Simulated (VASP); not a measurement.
Ru: vibrations by perturbation theory with LDA

Crystal: Ru.

```
Ru
1.0
     2.67583    0.00000    0.00000
    -1.33791    2.31734    0.00000
     0.00000    0.00000    4.22638
Ru
2
Direct
  0.33333 0.66667 0.25000
  0.66667 0.33333 0.75000
```

```
Program                : VASP 6.6.1
Task                   : vibrations by perturbation theory
Functional             : LDA
Potentials or basis    : VASP PAW LDA potentials, release 64 (Ru_pv)
Cutoff                 : 520 eV
k mesh                 : 18 × 18 × 10
Occupations            : fermi-dirac, width 0.15 eV
Spin                   : no spin polarisation
Dipole correction      : no
Further INCAR settings : ALGO = Normal; EDIFF = 1e-08; IBRION = 8; NSW = 1
```

```json
{"Highest phonon frequency at Γ": "272 cm⁻¹"}
```

Phonon frequencies in cm⁻¹ (negative: imaginary):
| q point | frequencies |
| --- | --- |
| (0.000, 0.000, 0.000) | 0 0 0 204 204 272 |

Run time: 10 min on 1 thread of Intel(R) Xeon(R) Platinum 8488C (Sapphire Rapids) (shared host), peak memory 0.87 GiB.

A second look at the settings:

The output of the VASP run above holds a warning:

```
Your highest band is occupied at some k-points! Unless you are
performing a calculation for an insulator or semiconductor, without
unoccupied bands, you have included TOO FEW BANDS!! Please increase
the parameter NBANDS in file INCAR to ensure that the highest band
is unoccupied at all k-points. It is always recommended to include
a few unoccupied bands to accelerate the convergence of
molecular-dynamics runs (even for insulators or semiconductors),
since the presence of unoccupied bands improves wavefunction
prediction and helps to suppress 'band-crossings'.
```

With 18 bands the highest one wasn't always empty. A run without an empty band can't tell whether further states should be occupied, and if they should, its results are off.

So the calculation was run again with this line in the INCAR, and nothing else changed:

```
NBANDS = 26
```

The warning no longer appears.

|  | first run | second run |
| --- | --- | --- |
| highest mode of the calculated cell (cm⁻¹) | 272 | 272 |

Here the values hardly move, which could only be known by checking.

Both runs used VASP 6.6.1, the later one in a build with local bug fixes. The second took 7.0 min on one core of an Intel Xeon 6975P-C, on a shared host.

The run was started with:

```sh
cat potpaw_LDA.64/Ru_pv/POTCAR > POTCAR
mpirun -np 1 vasp_std > vasp.out
```
